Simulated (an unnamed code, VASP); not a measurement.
# Cross-check of Mg2Sc (Mg-Sc-Mg stack, (100) layers) between VASP and the unnamed code, part 2 of 2

One calculation is typed for both programs; each brings its own data sets. How far apart do they land? Of the first pair: The structure shown is the start of the unnamed-code relaxation below; VASP solves that cell, so the two are compared at the walk's first step.

VASP 6.6.1 and the unnamed code.

So far. Step 4 (Differences): The forces differ by 0.8 meV/Å r.m.s., which is 0.3 % of the r.m.s. force of 0.230 eV/Å (both taken over all components). Where the cell holds vacuum, a pressure given here is an average over it and none of the material. Step 5 (unnamed code: relaxation, PBEsol): This is the run of step 2 again, met here at its other cell.

### 6. VASP: single point, PBEsol, relaxed cell, pair 2

Level of this step: PBEsol; plane waves and PAW (Mg, Sc_sv) (VASP).

The same cell, functional, mesh and smearing now go to VASP, with its own data sets.

The input, INCAR:

```
SYSTEM = Mg2Sc
PREC = Accurate
ENCUT = 520
EDIFF = 1E-06
NELM = 120
ISMEAR = 0
SIGMA = 0.1
LREAL = .FALSE.
ALGO = Normal
GGA = PS
NBANDS = 13
LASPH = .TRUE.
LORBIT = 11
LWAVE = .FALSE.
LCHARG = .FALSE.
ISIF = 2
LDIPOL = .TRUE.
IDIPOL = 3
DIPOL = 0.5 0.5 0.236
LVHAR = .TRUE.
GGA_COMPAT = .FALSE.
NELMDL = -8
KPAR = 2
```

The input, POSCAR:

```
Mg2Sc
1.0
    3.1711272948      0.0000000000      0.0000000000
    0.0000000000      3.1711272948      0.0000000000
    0.0000000000      0.0000000000     33.0869768474
Mg Sc
2 1
Direct
    0.0000000000      0.0000000000      0.1712834097
    0.0000000000      0.0000000000      0.3015156034
    0.5000000000      0.5000000000      0.2363995066
```

The input, KPOINTS:

```
Automatic mesh
0
Gamma
10 10 1
0 0 0
```

PAW data sets: Mg and Sc_sv (PBE family, release 64).

Run with:

```
$ mpirun -np 2 vasp_std
```

Numbers of over 12 decimals in the logs are rounded to 6 here.

Output:

```text
[banner, memory and clock lines left out]
running    2 mpi-ranks, on    1 nodes
[...]
[... a notice as in an earlier step ...]

 LDA part: xc-table for (Slater+PW92), standard interpolation
 POSCAR, INCAR and KPOINTS ok, starting setup
[...]
entering main loop
       N       E                     dE             d eps       ncg     rms          rms(c)
DAV:   1     0.888059301175E+02    0.88806E+02   -0.62067E+03   802   0.738E+02
DAV:   2    -0.761318258180E+01   -0.96419E+02   -0.93583E+02   765   0.242E+02
DAV:   3    -0.105026197952E+02   -0.28894E+01   -0.27725E+01   854   0.443E+01
DAV:   4    -0.106378715618E+02   -0.13525E+00   -0.13213E+00   785   0.800E+00
[...]
DAV:  22    -0.917175538362E+01   -0.20278E-05   -0.43258E-08   468   0.225E-03    0.280E-04
DAV:  23    -0.917175903069E+01   -0.36471E-05   -0.62757E-08   428   0.147E-03    0.205E-04
DAV:  24    -0.917175968220E+01   -0.65150E-06   -0.16859E-08   408   0.104E-03
   1 F= -.91717597E+01 E0= -.91605823E+01  d E =-.223547E-01
```

From OUTCAR (step 6):

```text
  Total        0.0003657      0.0003657      0.0038533      0.0000000     -0.0000000      0.0000000
  in kB        0.0017609      0.0017609      0.0185549      0.0000000     -0.0000000      0.0000000
  external PRESSURE =       0.0073589 kB  Pullay stress =       0.0000000 kB

 POSITION                                       TOTAL-FORCE (eV/Angst)
 -----------------------------------------------------------------------------------
      0.00000      0.00000      5.66725         0.000000      0.000000     -0.003733
      0.00000      0.00000      9.97624         0.000000      0.000000      0.003733
      1.58556      1.58556      7.82175        -0.000000      0.000000      0.000000
 -----------------------------------------------------------------------------------
    total drift:                                0.000000     -0.000000     -0.000034

  FREE ENERGIE OF THE ION-ELECTRON SYSTEM (eV)
  ---------------------------------------------------
  free  energy   TOTEN  =        -9.1717596822 eV

  energy  without entropy=       -9.1494049615  energy(sigma->0) =       -9.16058232

[... 1 part as in an earlier step ...]

[... 2 further parts left out ...]
[key lines of the parts left out:]
E-fermi :  -1.8034
```

The run ends at a pressure of 0.00 GPa, with forces up to 0.0037 eV/Å.

### 7. Differences

What differs besides the data sets and the points named for the pairs above, as far as they apply: the data sets hold 31 valence electrons in the unnamed code (on its default PAW (the set named soft_2) files) and 15 in VASP. Total energies have different zeros and are not compared.

The largest component of a force difference here is 4 meV/Å. Where the cell holds vacuum, a pressure given here is an average over it and none of the material.

### 8. The unnamed code: zone-centre phonons, PBEsol

Second derivatives magnify differences that forces hide, and they need a tight electronic threshold.

The cell is taken from a series of runs on this material, whose earlier steps may have relaxed, scaled, displaced or heated it; both programs get it as it stands.

The input, input.yaml:

```yaml
crystal:
  lattice:
    - [3.1758662782, 0.0, 0.0]
    - [0.0, 3.1758662782, 0.0]
    - [0.0, 0.0, 33.0869768474]
  atoms:
    - { symbol: Mg, position: [0.0, 0.0, 0.1712655626] }
    - { symbol: Sc, position: [0.5, 0.5, 0.2363995066] }
    - { symbol: Mg, position: [0.0, 0.0, 0.3015334505] }
  periodic: [true, true, false]
kpoints:
  mp_grid: { grid: [6, 6, 1] }
hamiltonian:
  xc: pbesol
scf:
  occupations: { method: methfessel_paxton, width: 0.2 }
output:
  eigenvalues: true
phonons:
  method: dfpt
  qmesh: [2, 2, 1]
  temperatures: { t_max: 1000, t_step: 50 }
  qpath:
    path: [[0.0, 0.0, 0.0], [0.0, 0.5, 0.0], [0.5, 0.5, 0.0], [0.0, 0.0, 0.0]]
    npoints: 10
```

Run with:

```
$ dft run input.yaml --threads 4 --pin off --max-ram 16384MiB --backend cpu --events-out ev --progress --plain --runs-dir out
```

Output:

```text
[...]
largest difference from the sums on the solved wave vectors: F 1.51e-1 eV, S 2.15e-4 and C_V 6.40e-5 eV/K
  zero-point energy: 0.094475 eV/cell   skipped modes (ω ≤ 0): 3   left out of the sums: 8.33e-4 of the cell's modes: C_V's classical limit lies that fraction below 3 k_B per atom; for a crystal, a wire or a layer, F and S can be off by more, and a phonons.interpolated_qmesh denser along its periods is the remedy for the sampling
[key lines of the parts left out:]
SCF converged after 11 iterations
Free energy (F): -5934.596877 eV
Fermi energy:    -3.073852 eV
```

The job ended after 80 s (4 threads of Arm Neoverse V1, shared host; peak memory 1.1 GiB).

### 9. VASP: zone-centre phonons, PBEsol

The same cell, functional, mesh and smearing now go to VASP, with its own data sets.

INCAR, as its differences from that of step 6:

```diff
@@ -2,7 +2,7 @@
 PREC = Accurate
-ENCUT = 520
-EDIFF = 1E-06
+ENCUT = 600
+EDIFF = 1E-08
 NELM = 120
-ISMEAR = 0
-SIGMA = 0.1
+ISMEAR = 1
+SIGMA = 0.2
 LREAL = .FALSE.
@@ -20,2 +20,3 @@
 LVHAR = .TRUE.
+IBRION = 8
 GGA_COMPAT = .FALSE.
```

The input, POSCAR:

```
Mg2Sc
1.0
    3.1758662782      0.0000000000      0.0000000000
    0.0000000000      3.1758662782      0.0000000000
    0.0000000000      0.0000000000     33.0869768474
Mg Sc
2 1
Direct
    0.0000000000      0.0000000000      0.1712655626
    0.0000000000      0.0000000000      0.3015334505
    0.5000000000      0.5000000000      0.2363995066
```

The input, KPOINTS:

```
Automatic mesh
0
Gamma
6 6 1
0 0 0
```

Run with:

```
$ mpirun -np 2 vasp_std
```

Output:

```text
[... set-up lines as in an earlier step ...]
 entering main loop
       N       E                     dE             d eps       ncg     rms          rms(c)
DAV:   1     0.990586459635E+02    0.99059E+02   -0.65704E+03   380   0.840E+02
DAV:   2    -0.749753612597E+01   -0.10656E+03   -0.10328E+03   386   0.234E+02
DAV:   3    -0.105123224980E+02   -0.30148E+01   -0.29034E+01   383   0.455E+01
DAV:   4    -0.106243236977E+02   -0.11200E+00   -0.10805E+00   361   0.746E+00
[...]
DAV:  26    -0.917023787071E+01   -0.24123E-07    0.68297E-10   240   0.179E-04    0.195E-05
DAV:  27    -0.917023788502E+01   -0.14316E-07    0.80781E-10   240   0.556E-05    0.124E-05
DAV:  28    -0.917023788956E+01   -0.45357E-08    0.82434E-10   230   0.483E-05
   1 F= -.91702379E+01 E0= -.91722927E+01  d E =0.616456E-02
 Linear response reoptimize wavefunctions to high precision
DAV:   1    -0.917023789363E+01   -0.40739E-08    0.83283E-10   235   0.377E-05
DAV:   2    -0.917023789359E+01    0.40927E-10    0.85449E-10   220   0.193E-05
 Linear response DOF=           4
 Linear response progress:
[...]
RMM:  12    -0.731505220789E+00    0.41393E-06   -0.11302E-09   817   0.146E-04    0.107E-05
RMM:  13    -0.731505558709E+00   -0.33792E-06    0.27387E-10   723   0.884E-05    0.252E-06
RMM:  14    -0.731505549023E+00    0.96855E-08    0.22919E-09   816   0.468E-05    0.133E-06
 first order change of Fermi-energy  -0.16269E-02
 force on displaced ion       3 direction 1 :  -3.214   0.000   0.000
 Linear response progress:
  Degree of freedom:   4/  4
       N       E                     dE             d eps       ncg     rms          rms(c)
RMM:   1    -0.867653177006E+00   -0.86765E+00   -0.63646E+01   319   0.203E+02
RMM:   2    -0.889321717217E+00   -0.21669E-01   -0.14877E-01   392   0.401E+00    0.422E-01
RMM:   3    -0.923970453197E+00   -0.34649E-01   -0.15617E-01   415   0.239E+00    0.592E-01
RMM:   4    -0.844487642305E+00    0.79483E-01   -0.14252E-02   365   0.128E+00    0.734E-02
[...]
RMM:  24    -0.846003181528E+00   -0.26410E-07    0.26309E-10   424   0.953E-06    0.409E-07
RMM:  25    -0.846003215667E+00   -0.34138E-07   -0.16091E-10   371   0.891E-06    0.196E-07
RMM:  26    -0.846003230277E+00   -0.14610E-07    0.88001E-11   351   0.854E-06    0.916E-08
 first order change of Fermi-energy   0.18042E+00
 force on displaced ion       3 direction 3 :  -0.000  -0.000 -39.317
 Linear response finished
```

Hardware: 2 MPI ranks of AMD EPYC 9R14 (Zen 4), shared host.

Parts of OUTCAR (step 9):

```text
  Total       -0.0394699     -0.0394699     -0.0181395      0.0000000      0.0000000      0.0000000
  in kB       -0.1894937     -0.1894937     -0.0870872      0.0000000      0.0000000      0.0000000
  external PRESSURE =      -0.1553582 kB  Pullay stress =       0.0000000 kB

 POSITION                                       TOTAL-FORCE (eV/Angst)
 -----------------------------------------------------------------------------------
      0.00000      0.00000      5.66666         0.000000      0.000000      0.003413
      0.00000      0.00000      9.97683         0.000000     -0.000000     -0.003413
      1.58793      1.58793      7.82175         0.000000     -0.000000      0.000000
 -----------------------------------------------------------------------------------
    total drift:                                0.000000      0.000000      0.000006

[... 2 further parts left out ...]
```

Energies printed during the response cycles are not total energies of the cell.

### 10. Side by side

What differs besides the data sets and the points named for the pairs above, as far as they apply: VASP's run holds the zone centre alone; the data sets hold 31 valence electrons in the unnamed code (on its default PAW (the set named soft_2) files) and 15 in VASP; the cutoff is 420 eV in the unnamed code and 600 eV in VASP. Total energies have different zeros and are not compared.

Compared:

| quantity | unnamed code | VASP | difference |
| --- | --- | --- | --- |
| frequency 9 of the sorted lists (cm⁻¹) | 224.8 | 513.8 | -289.0 |

That frequency is where the two lists differ most. Here are all the zone-centre modes by rising frequency (cm⁻¹; imaginary ones negative). Three are rigid translations and should lie at zero:

| program | modes |
| --- | --- |
| unnamed code | 0.0, 0.0, 0.0, 134.2, 134.2, 170.5, 193.2, 193.2, 224.8 |
| VASP | -269.6, -0.1, -0.1, 134.3, 134.3, 170.7, 193.4, 193.4, 513.8 |

Not compared: the zone-centre modes one by one (VASP has an acoustic mode far from zero). Where the cell holds vacuum, a pressure given here is an average over it and none of the material.

### 11. What came out

* r.m.s. force difference (single point, PBEsol, start cell, pair 1): 0.35 % of the r.m.s. force
* r.m.s. force difference (single point, PBEsol, relaxed cell, pair 2): 1.7 meV/Å
* difference in frequency 9 of the sorted lists (zone-centre phonons, PBEsol): -289 cm⁻¹

In words: The r.m.s. force difference is 1.7 meV/Å (single point, PBEsol, relaxed cell, pair 2), within the 12 meV/Å picked in this series as the mark of a large difference. The data sets hold unlike numbers of valence electrons (31 in the unnamed code and 15 in VASP), so part of the differences may come from the potentials. What causes the difference of the zone-centre phonons, PBEsol pair stays open here. 1 further pair of this series is not shown here. Such differences can come from data sets, numerical settings and the points named under the comparisons, not from the functional's error against experiment.

### A fault in the set-up: the dipole correction in a response run

The input of VASP's phonon run in step 9 combines linear response (IBRION = 8) with the dipole correction (LDIPOL). VASP doesn't warn of that, but in this version the combination can spoil the modes that move atoms along the normal. The modes show it: a free slab can be moved in any direction at no cost, so three of them must be zero, yet only two lie within 10 cm⁻¹ of zero.

The rerun leaves the dipole correction out. Changes to INCAR:

```diff
-LDIPOL = .TRUE.
-IDIPOL = 3
-DIPOL = 0.5 0.5 0.236
-LVHAR = .TRUE.
-KPAR = 2
+KPAR = 4
```

KPAR shares the k points among the ranks. Before and after:

| run | LDIPOL |
| --- | --- |
| first run | on |
| rerun | off |
| finite displacements | on |

The modes in cm⁻¹, with imaginary ones negative and each column sorted, so that a row need not be the same vibration throughout:

| no. | first run | rerun | finite displacements | unnamed code, unchanged |
| --- | --- | --- | --- | --- |
| 1 | -269.6 | -0.1 | 0.0 | 0.0 |
| 2 | -0.1 | -0.1 | 0.0 | 0.0 |
| 3 | -0.1 | 0.0 | 0.0 | 0.0 |
| 4 | 134.3 | 134.3 | 134.3 | 134.2 |
| 5 | 134.3 | 134.3 | 134.3 | 134.2 |
| 6 | 170.7 | 170.7 | 170.7 | 170.5 |
| 7 | 193.4 | 193.4 | 193.4 | 193.2 |
| 8 | 193.4 | 193.4 | 193.4 | 193.2 |
| 9 | 513.8 | 226.1 | 225.4 | 224.8 |

Finite displacements (IBRION = 6) are an independent check, and do work with the dipole correction. Row by row, the rerun and that check differ by at most 0.7 cm⁻¹. The first run was on 2 MPI ranks of AMD EPYC 9R14 (Zen 4), shared host. The new runs used another build of VASP 6.6.1, on 4 MPI ranks of AMD EPYC (Zen 4) in a virtual machine, shared host.

Row by row, the first run and the rerun differ most at no. 1 (-269.6 against -0.1 cm⁻¹) and no. 9 (513.8 against 226.1 cm⁻¹). Row by row, the rerun and the unnamed code differ by at most 1.3 cm⁻¹. The new values replace the first ones. The other numbers above are still those of the first settings.

[Lines on the potential files, build, host, timing and source positions are cut from VASP's logs without a mark.]

[Logs are printed without paths, hosts, clocks, repeated set-up lines and the standing remarks that a program may print on its own settings, such as how far it seeks lower states.]

[Hosts, paths, dates, database ids (printed as entryN), source tags and the programs' standing remarks are cut or masked in the printed files.]

[VASP runs that did not converge can be left out without a line of their own.]
